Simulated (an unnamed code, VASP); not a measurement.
## C (Fd-3m): VASP beside the unnamed code

One calculation is typed for both programs; each brings its own data sets. How far apart do they land? The cell is taken from a series of runs on this material, whose earlier steps may have relaxed, scaled, displaced or heated it; both programs get it as it stands.

Calculated with the unnamed code; plane waves, with VASP 6.6.1 beside it; HSE06 form with 20 % exact exchange.

## (1) The structure

Symmetry: Fd-3m, No. 227, cubic system. The conventional cell has a = 3.554 Å, b = 3.554 Å, c = 3.554 Å, α = 90.00°, β = 90.00°, γ = 90.00°. C has 4 C at 1.54 Å nearest. That group holds within 0.01 Å; judged at 0.001 Å it is R-3m (No. 166).

## (2) VASP: single point, HSE06 form with 20 % exact exchange

A single point takes one fixed geometry, so differences don't come from the geometry; what else differs is listed under the comparison.

Lines of VASP's logs that name or quote its potential files are left out.

The run reads the wave functions of an earlier VASP run, which isn't shown here.

Input file INCAR:

```
SYSTEM = C
PREC = Accurate
ENCUT = 520
EDIFF = 1E-06
NELM = 100
ISMEAR = 0
SIGMA = 0.01
LREAL = .FALSE.
ALGO = Normal
LHFCALC = .TRUE.
AEXX = 0.2
GGA = PE
HFSCREEN = 0.208
LASPH = .TRUE.
NBANDS = 10
PRECFOCK = Fast
LORBIT = 11
LWAVE = .FALSE.
LCHARG = .FALSE.
NCORE = 8
ISIF = 2
ISYM = 0
```

Input file POSCAR:

```
C
1.0
    0.0000000000      1.7768809700      1.7768809700
    1.7768809700      0.0000000000      1.7768809700
    1.7768809700      1.7768809700      0.0000000000
C
2
Direct
    0.2501400000      0.2501400000      0.2501400000
    0.9998600000      0.9998600000      0.9998600000
```

Input file KPOINTS:

```
Automatic mesh
0
Gamma
4 4 4
0.25 0.25 0.25
```

Potentials, in the order of the species: C (PBE family, release 64).

Command:

```sh
> mpirun -np 8 vasp_std
```

Some long numbers in the logs are rounded to 6 decimals here.

Log:

```text
[banner, memory and clock lines left out]
running    8 mpi-ranks, on    1 nodes
 distrk:  each k-point on    8 cores,    1 groups
 distr:  one band on    8 cores,    1 groups

 POSCAR found type information on POSCAR C
 POSCAR found :  1 types and       2 ions
|                                                                             |
|           W    W    AA    RRRRR   N    N  II  N    N   GGGG   !!!           |
|           W    W   A  A   R    R  NN   N  II  NN   N  G    G  !!!           |
|           W    W  A    A  R    R  N N  N  II  N N  N  G       !!!           |
|           W WW W  AAAAAA  RRRRR   N  N N  II  N  N N  G  GGG   !            |
|           WW  WW  A    A  R   R   N   NN  II  N   NN  G    G                |
|           W    W  A    A  R    R  N    N  II  N    N   GGGG   !!!           |
|                                                                             |
|     For optimal performance we recommend to set                             |
|       NCORE = 2 up to number-of-cores-per-socket                            |
|     NCORE specifies how many cores store one orbital (NPAR=cpu/NCORE).      |
|     This setting can greatly improve the performance of VASP for DFT.       |
|     The default, NCORE=1 might be grossly inefficient on modern             |
|     multi-core architectures or massively parallel machines. Do your [...]  |
|     Unfortunately you need to use the default for GW and RPA                |
|     calculations (for HF NCORE is supported but not extensively tested      |
|     yet).                                                                   |
|                                                                             |

 LDA part: xc-table for (Slater+PW92), standard interpolation
|                                                                             |
|           W    W    AA    RRRRR   N    N  II  N    N   GGGG   !!!           |
|           W    W   A  A   R    R  NN   N  II  NN   N  G    G  !!!           |
|           W    W  A    A  R    R  N N  N  II  N N  N  G       !!!           |
|           W WW W  AAAAAA  RRRRR   N  N N  II  N  N N  G  GGG   !            |
|           WW  WW  A    A  R   R   N   NN  II  N   NN  G    G                |
|           W    W  A    A  R    R  N    N  II  N    N   GGGG   !!!           |
|                                                                             |
|     Your generating k-point grid is not commensurate with the symmetry      |
|     of the lattice. This can cause slow convergence with respect to         |
|     k-points for HF-type calculations.                                      |
|     Suggested SOLUTIONS:                                                    |
|      ) If not already the case, use automatic k-point generation,           |
|      ) and/or shift your grid to Gamma (G) (e.g. required for               |
|        hexagonal, fcc, and fcc-orthorhombic lattices).                      |
|      ) and/or set KBLOWUP = .FALSE.                                         |
|                                                                             |

 found WAVECAR, reading the header
 POSCAR, INCAR and KPOINTS ok, starting setup
 FFT: planning ... GRIDC
 FFT: planning ... GRID_SOFT
 FFT: planning ... GRID
 reading WAVECAR
 the WAVECAR file was read successfully
 initial charge from wavefunction
 entering main loop
       N       E                     dE             d eps       ncg     rms          rms(c)
DAV:   1    -0.204106207880E+02   -0.20411E+02   -0.18367E-01  5240   0.332E+00    0.578E-01
DAV:   2    -0.204106404874E+02   -0.19699E-04   -0.78024E-04  5728   0.247E-01    0.354E-01
DAV:   3    -0.204103084677E+02    0.33202E-03   -0.21365E-04  5520   0.121E-01    0.192E-01
DAV:   4    -0.204102186076E+02    0.89860E-04   -0.61266E-05  5338   0.673E-02    0.104E-01
DAV:   5    -0.204101936427E+02    0.24965E-04   -0.15100E-05  5456   0.338E-02    0.554E-02
DAV:   6    -0.204101867959E+02    0.68467E-05   -0.34937E-06  5376   0.165E-02    0.304E-02
DAV:   7    -0.204101848501E+02    0.19459E-05   -0.83598E-07  3082   0.839E-03    0.172E-02
DAV:   8    -0.204101842820E+02    0.56808E-06   -0.27065E-07  2634   0.520E-03
   1 F= -.20410184E+02 E0= -.20410184E+02  d E =-.138790E-18
```

Parts of OUTCAR (step 2):

```text
ion  position               nearest neighbor table
   1  0.250  0.250  0.250-   2 1.54   2 1.54   2 1.54   2 1.54
   2  1.000  1.000  1.000-   1 1.54   1 1.54   1 1.54   1 1.54

 Found    256 irreducible k-points:

   k-points           NKPTS =    256   k-points in BZ     NKDIM =    512   number of bands    NBANDS=     10

   dimension x,y,z NGX =    20 NGY =   20 NGZ =   20
   dimension x,y,z NGXF=    40 NGYF=   40 NGZF=   40

   ENCUT  =  520.0 eV  38.22 Ry    6.18 a.u.   4.67  4.67  4.67*2*pi/ulx,y,z

   NELECT =       8.0000    total number of electrons

 k-points in reciprocal lattice and weights: Automatic mesh
   0.06250000  0.06250000  0.06250000       0.004
   0.06250000  0.00000000  0.00000000       0.004
   0.00000000  0.00000000 -0.06250000       0.004
   0.00000000  0.06250000  0.00000000       0.004
   0.31250000  0.06250000  0.06250000       0.004
   0.06250000  0.31250000  0.06250000       0.004
   0.06250000  0.06250000  0.31250000       0.004
   0.06250000  0.00000000 -0.25000000       0.004
   0.31250000  0.25000000  0.25000000       0.004
[...]
0.00000000  0.00000000  0.18750000       0.004
   0.00000000 -0.18750000  0.00000000       0.004

  exchange ACFDT corr.  =         0.00000000  see jH, gK, PRB 81, 115126

[... 51 lines left out ...]
     0.000000000  1.776880970  1.776880970    -0.281391949  0.281391949  0.281391949
     1.776880970  0.000000000  1.776880970     0.281391949 -0.281391949  0.281391949
     1.776880970  1.776880970  0.000000000     0.281391949  0.281391949 -0.281391949

 POSITION                                       TOTAL-FORCE (eV/Angst)
 -----------------------------------------------------------------------------------
      0.88894      0.88894      0.88894        -0.040978     -0.040978     -0.040978
      3.55326      3.55326      3.55326         0.040978      0.040978      0.040978
 -----------------------------------------------------------------------------------
    total drift:                               -0.000000      0.000000      0.000000

  FREE ENERGIE OF THE ION-ELECTRON SYSTEM (eV)
  ---------------------------------------------------
  free  energy   TOTEN  =       -20.4101842820 eV

  energy  without entropy=      -20.4101842820  energy(sigma->0) =      -20.41018428

 total charge
# of ion       s       p       d       tot
------------------------------------------
    1        0.832   1.760   0.000   2.592
    2        0.832   1.760   0.000   2.592
--------------------------------------------------
tot          1.663   3.520   0.000   5.183

[... 3 further parts left out ...]
```

The k-mesh is coarse for exact exchange; levels may shift by about 0.1 eV on a finer one.

## (3) the unnamed code: single point, HSE06 form with 20 % exact exchange

The unnamed code runs on its PAW soft_1 files.

The same cell, functional and mesh now go to the unnamed code.

Input file input.yaml:

```yaml
crystal:
  lattice:
    - [0.0, 1.77688097, 1.77688097]
    - [1.77688097, 0.0, 1.77688097]
    - [1.77688097, 1.77688097, 0.0]
  atoms:
    - { symbol: C, position: [0.2501366481579, 0.2501366481579, 0.2501366481579] }
    - { symbol: C, position: [0.9998633518421, 0.9998633518421, 0.9998633518421] }
basis:
  ecutwfc: 420.0
  ecutrho_ratio: 4
  xc_grid: 2
  fft_grid_basis: typed
  precision: f64
kpoints:
  mp_grid: { grid: [4, 4, 4], shift: [0.25, 0.25, 0.25] }
  band_path: { path: [VBM, CBM], npoints: 1 }
hamiltonian:
  xc: { preset: hse06, exx: 0.2 }
  pseudopotentials: { kind: paw, paw: { folder: soft_1, C: "soft_1/C.paw" } }
scf:
  max_iter: 100
  occupations: { method: fixed }
checkpoint:
  write: "../host.a20.run"
  compress: false
  write_wavefunctions: true
  write_every: 100000
```

Command:

```sh
> dft run input.yaml --threads 32 --pin off --max-ram 84787MiB --backend cuda --events-out ev --progress --plain --runs-dir out --max-vram 78GiB
```

Log:

```text
Warning: kpoints.mp_grid.shift: disabling space-group detection — at a shift other than 0 and half a step a hybrid functional's run that is held to the crystal's symmetry can end above its lowest state, and by default nothing tells of it, so the full k-mesh is solved, and no spatial operation symmetrises the density, except that the density of a phonon batch's undisplaced supercell is averaged over the supercell's ow
exact exchange: scf.exx.singularity resolves to wigner_seitz, which cuts the screened interaction at the faces of the exchange supercell's Wigner-Seitz cell, so that each pair interacts once, at the shortest of its separations (the periodic images that this leaves out come, for a point-like exchange hole, to about 0.011 eV on a filled level). The cut falls within the interaction's reach, and what an exchange supercel
Engine: dft, aarch64-unknown-linux-gnu
Pseudopotentials: kind: paw
Pseudopotential: C, paw, valence charge 4, recommended cutoff 420 eV (normal), soft_1/C.paw
Functional definition: unnamed
  parameter a_1 = 0.2
  parameter omega_1 = 0.207870/angstrom
  exchange = pbe_x + (-a_1)*pbe_x_sr(omega_1) + a_1*exact_x_sr(omega_1)
  correlation = pbe_c
davidson cushion auto → on  (no smearing: the cushion is to keep the highest requested band from converging to the state above it; pin scf.eigensolver.cushion to override)
[...]
Crystal: 2 atoms, lattice volume = 11.220 Å³
Basis set: ecut = 420 eV, 229 PW (Γ), exchange–correlation on 36×36×36 points (8 copies of the dense FFT grid, shifted against one another)
Bands: 8, of which v1, the nominal top of the filled ones, is band 4 counted from 1 (3 counted from 0)
Symmetry: 1 space group operations
k-points: 64
Non-local potential: C, projectors of the file, l = 0: 2, l = 1: 2, l = 2: 1
PAW form: soft (Blöchl's): semilocal exchange-correlation on the pseudo side does not see the compensation charge
PAW frozen core: C, regenerated for the run's functional, and the local potential with it (the file was generated under x = pbe(κ = 0.804, μ = 0.219515), c = pbe(β = 0.066725))
PAW one-centre angular grid: C, 110 points (default); XC on 64 Gauss nodes
Initial density: superposition of atomic densities (chi_scale 0.1, normalization cell)
Initial wavefunctions: pseudopotential atomic-orbital guess
[...]
Functional: x = pbe(κ = 0.804, μ = 0.219515), c = pbe(β = 0.066725), warm-up for x = pbe(κ = 0.804, μ = 0.219515) + 0.2 (exact − pbe) at short range (hse, ω = 0.207870 Å⁻¹), c = pbe(β = 0.066725)
SCF iter   1: F=—  HF=-502.127503 eV  |Δ(HF+E_count)|=         —  Δρ=1.43e-1  dr2=1.61e0  Hψ=1863
preconditioner: auto → none  [insulator: Δε(μ)=5.408 eV  Ē_g=19.748 eV  n_scr=0 (ndim 8)  ℏωp=31.4 eV  f_vac=0.000]
SCF iter   2: F=—  HF=-501.600791 eV  |Δ(HF+E_count)|=   5.27e-1  Δρ=5.72e-2  dr2=2.28e-1  Hψ=1280
[...]
SCF iter   3: F=-501.546519 eV  HF=-501.545939 eV  |Δ(HF+E_count)|=   5.49e-2  Δρ=5.65e-3  dr2=1.15e-3  Hψ=2916
eigensolver tolerance schedule: the retry pair's looser diagonalisation over-reported the residual by 0.10 of it (diagonalisation noise at 0.10 of the residual, at the tolerance the schedule requests for it); recorded, not acted on — ethr = c·dr2/N_el stays at c = 1.0e-1
SCF 1 stopped early in 3 iterations: F = -501.546519 eV  dr2 = 1.15e-3
  greatest PAW one-centre occupation: 0.646 electrons in one spin orbital (limit 2), on the C atom at site 1 (counted from 0), in its partial waves of l = 0
[...]
Exchange kernel: α = 0.2000, screened, ω = 0.2079 Å⁻¹, Wigner–Seitz truncation, v(0) = 860.9599 eV·Å³, q-mesh 4×4×4, nearest image of the exchange supercell L = 10.05 Å, pair-density grid 12×12×12, without the augmentation charges, whose exchange is taken in its separable form by FFT convolution over the k-point mesh (sized by the pseudopotential files, 15×15×15 at the most), smooth part of the exact exchange by dens
Frozen-core exchange: fock
SCF iter   1: F=—  HF=-501.668453 eV  |Δ(HF+E_count)|=         —  Δρ=1.33e-2  dr2=7.01e-3  Hψ=2055
preconditioner: auto → none  [insulator: Δε(μ)=5.816 eV  Ē_g=21.806 eV  n_scr=0 (ndim 8)  ℏωp=31.4 eV  f_vac=0.000]
SCF iter   2: F=—  HF=-501.666655 eV  |Δ(HF+E_count)|=   1.80e-3  Δρ=6.18e-3  dr2=1.34e-3  Hψ=1280
[...]
SCF iter   5: F=-501.667697 eV  HF=-501.667697 eV  |Δ(HF+E_count)|=   2.25e-7  Δρ=2.07e-5  dr2=5.02e-7  Hψ=1308
SCF 2 stopped early in 5 iterations: F = -501.667697 eV  dr2 = 5.02e-7
  greatest PAW one-centre occupation: 0.648 electrons in one spin orbital (limit 2), on the C atom at site 1 (counted from 0), in its partial waves of l = 0
hybrid outer 1: dexx = +1.018e-3 eV, tail = 4.58e-6 eV
[...]
Exchange kernel: α = 0.2000, screened, ω = 0.2079 Å⁻¹, Wigner–Seitz truncation, v(0) = 860.9599 eV·Å³, q-mesh 4×4×4, nearest image of the exchange supercell L = 10.05 Å, pair-density grid 12×12×12, without the augmentation charges, whose exchange is taken in its separable form by FFT convolution over the k-point mesh (sized by the pseudopotential files, 15×15×15 at the most), smooth part of the exact exchange by dens
Frozen-core exchange: fock
SCF iter   1: F=—  HF=-501.667712 eV  |Δ(HF+E_count)|=         —  Δρ=4.43e-5  dr2=6.73e-8  Hψ=2569
[...]
iter 2 solved again at ethr=3.29e-11 eV; its pass at ethr=8.09e-10 eV (dr2=2.64e-9 eV) is discarded
SCF iter   2: F=-501.667712 eV  HF=-501.667712 eV  |Δ(HF+E_count)|=   1.50e-8  Δρ=1.16e-5  dr2=4.97e-9  Hψ=2576
SCF 3 converged in 2 iterations: F = -501.667712 eV  dr2 = 4.97e-9
hybrid outer 2: dexx = +4.400e-8 eV, tail = 1.31e-8 eV, Δε = 1.34e-3 eV (about 8.39e-5 eV left of the loop's levels)
[...]
NSCF: frozen V_eff on 216 k-points, pencils in batches of 32, up to order 40
[...]
NSCF: frozen V_eff on 216 k-points, pencils in batches of 32, up to order 40
[...]
NSCF: frozen V_eff on 216 k-points, pencils in batches of 32, up to order 40
[...]
NSCF: frozen V_eff on 216 k-points, pencils in batches of 32, up to order 40
[...]
NSCF: frozen V_eff on 216 k-points, pencils in batches of 32, up to order 40
[...]
NSCF: frozen V_eff on 94 k-points, pencils in batches of 32, up to order 40
[...]
NSCF: frozen V_eff on 98 k-points, pencils in batches of 32, up to order 40
[...]
NSCF: frozen V_eff on 62 k-points, pencils in batches of 32, up to order 40
[...]
NSCF: frozen V_eff on 98 k-points, pencils in batches of 32, up to order 40
[...]
NSCF: frozen V_eff on 98 k-points, pencils in batches of 32, up to order 40
[...]
NSCF: frozen V_eff on 62 k-points, pencils in batches of 32, up to order 40
[...]
NSCF: frozen V_eff on 98 k-points, pencils in batches of 32, up to order 40
[...]
NSCF: frozen V_eff on 54 k-points, pencils in batches of 32, up to order 40
[...]
NSCF: frozen V_eff on 84 k-points, pencils in batches of 32, up to order 40
[...]
NSCF: frozen V_eff on 48 k-points, pencils in batches of 32, up to order 40
[...]
NSCF: frozen V_eff on 72 k-points, pencils in batches of 32, up to order 40
[...]
NSCF: frozen V_eff on 45 k-points, pencils in batches of 32, up to order 40
[...]
NSCF: frozen V_eff on 42 k-points, pencils in batches of 32, up to order 40
[...]
NSCF: frozen V_eff on 12 k-points
[...]
NSCF: frozen V_eff on 2 k-points
hybrid SCF converged: 2 outer / 7 inner (+3 warm-up), last move |dexx| = 4.40e-8 eV, tail = 1.31e-8 eV
Stability not checked: this state was not tested for a lower state beside it, because the functional holds exact exchange (a hybrid, or Hartree-Fock), whose exchange loop this test does not read (fock_operator; see scf.lower_state_search)
Free energy (F): -501.667712 eV
Frozen-core exchange: fock
[... 7 lines left out ...]
  E_local      = -108.579425  (includes V_loc(G=0)·N_el)
  E_nonlocal   = 45.011459
  E_hartree    = 26.171646
  E_xc         = -81.141315
  E_vxc        = -99.444339  (∫ρ·V_xc dr)
  E_exx        = -14.691908  (= α·E_x^exact, valence–valence)
  E_paw        = -199.754223  (= ΣΔE_a)
  E_vpaw       = -13.928929  (= ΣTr[D̂ρ^β])
  E_aug_tail   = 0.000043  (compensation charges beyond the density's cutoff)
  E_ewald      = -349.231970
  E_core_change = -0.027634  (= ΣΔE_core)
  E_smearing   = -0.000000  (= −TS)
  E_closure    = -0.000000  (closes the sum)
  Σ components = -501.667712   (vs F -501.667712, Δ=0.00e0)
--- Band table (eV; the first three rows and the last of 64) ---
  k-point 0: bands = ["-10.1065", "12.3038", "12.8226", "12.8226", "20.0781", "20.0781"]
  k-point 1: bands = ["-7.9604", "5.1956", "10.0568", "11.3022", "22.0549", "22.8508"]
  k-point 2: bands = ["-4.0500", "-1.2074", "9.6223", "9.7664", "22.5644", "23.2481"]
  k-point 63: bands = ["-9.1849", "8.2973", "11.7407", "11.7407", "21.4875", "21.4875"]
  guard bands above this table: 2 of the run's 8 bands. The solve was not asked for them (output.publish_guard_bands: true or output.eigenvalues: true publishes all)
```

The job ended after 49 s (1 × NVIDIA GB200 (shared by up to 2 runs) with 32 threads of Arm Neoverse V2, shared host; peak memory 1.1 GiB).

In the SCF lines HF is the Harris–Foulkes energy and dr2 the Hartree energy of the density residual, in eV; the loop may stop once dr2 is under the threshold and the program's other checks hold. Hψ counts applications of the Hamiltonian.

## (4) Side by side

Known differences besides the potentials themselves: exact exchange at q = 0 is treated differently, which shows on coarse meshes; VASP keeps PBE cores, the unnamed code makes them for the functional; fixed occupations in the unnamed code, narrow Gaussian smearing in VASP; the cutoff is 420 eV in the unnamed code and 520 eV in VASP; VASP takes a coarser grid for exact exchange (PRECFOCK = Fast); VASP's log warns that its k mesh lacks the lattice's symmetry, so the two programs may sample other points. Total energies have different zeros and are not compared.

The two programs side by side:

| quantity | unnamed code | VASP | difference |
| --- | --- | --- | --- |
| gap on the k mesh (eV) | 5.860 | 5.788 | +0.073 |

A gap on the mesh is an upper bound, since the band edges may lie between its points.

## (5) Outcome

```yaml
difference_in_gap_on_the_k_mesh_single_point_hse06_form_with_20_exact_exchange: 0.073 eV
```

In words: The difference in gap on the k mesh is 0.073 eV (single point, HSE06 form with 20 % exact exchange), within the 0.08 eV picked in this series as the mark of a large difference. How closely two codes agree says nothing of how well the functional describes the real material.

## A fault in the set-up: VASP summed other k points than those typed

The log of VASP's single point in step 2 has this warning:

```text
|     Your generating k-point grid is not commensurate with the symmetry      |
|     of the lattice. This can cause slow convergence with respect to         |
|     k-points for HF-type calculations.                                      |
|     Suggested SOLUTIONS:                                                    |
|      ) If not already the case, use automatic k-point generation,           |
|      ) and/or shift your grid to Gamma (G) (e.g. required for               |
|        hexagonal, fcc, and fcc-orthorhombic lattices).                      |
|      ) and/or set KBLOWUP = .FALSE.                                         |
```

KPOINTS asks for a 4×4×4 mesh shifted by a quarter step, which is 64 points. The lattice's rotations don't map that mesh onto itself, and even with ISYM = 0 VASP adds its images, so it ran on 256 points. The two programs therefore didn't have the same mesh.

The rerun sets ISYM = -1, which keeps the points as typed. It starts from fresh semilocal orbitals, as the first run did. Changes to INCAR:

```diff
-ISYM = 0
+ISYM = -1
```

Started by `mpirun -np 8 vasp_std`, it ends with:

```text
DAV:   6    -0.204186816997E+02    0.68281E-05   -0.35718E-06  1346   0.166E-02    0.303E-02
DAV:   7    -0.204186797501E+02    0.19496E-05   -0.86558E-07   786   0.849E-03    0.170E-02
DAV:   8    -0.204186791915E+02    0.55866E-06   -0.27081E-07   640   0.516E-03
   1 F= -.20418679E+02 E0= -.20418679E+02  d E =-.117323E-70
```

The runs of the test:

| run | k points | energy (eV) | gap (eV) | pressure (GPa) | largest force (eV/Å) |
| --- | --- | --- | --- | --- | --- |
| first run | 256 | -20.4102 | 5.788 | 0.06 | 0.071 |
| rerun | 64 | -20.4187 | 5.868 | -0.15 | 0.005 |

The warning on the mesh is gone from the rerun's log. The first run was on 8 MPI ranks of Intel Xeon 6975P-C (Granite Rapids), shared host. The rerun used another build of VASP 6.6.1, on 8 MPI ranks of AMD EPYC (Zen 3) in a virtual machine, shared host.

The gap goes from 5.788 to 5.868 eV (+1.4 %) and the largest force goes from 0.071 to 0.005 eV/Å (-93.2 %). Single force components change by up to 0.038 eV/Å. The rerun's values are the ones to compare with the unnamed code's, although the first run had more k points.

Beside the unnamed code, whose run is unchanged (differences are the unnamed code less VASP):

| quantity | unnamed code | VASP, first | VASP, rerun | difference, first | difference, rerun |
| --- | --- | --- | --- | --- | --- |
| gap (eV) | 5.860 | 5.788 | 5.868 | +0.073 | -0.008 |

The rerun lies closer to the unnamed code, so VASP's set-up was at least part of the first difference there.

[Lines on the potential files, build, host, timing and source positions are cut from VASP's logs without a mark.]

[Logs are printed without paths, hosts, clocks, repeated set-up lines and the standing remarks that a program may print on its own settings, such as how far it seeks lower states.]

[Hosts, paths, dates, database ids (printed as entryN), source tags and the programs' standing remarks are cut or masked in the printed files.]

[VASP runs that did not converge can be left out without a line of their own.]
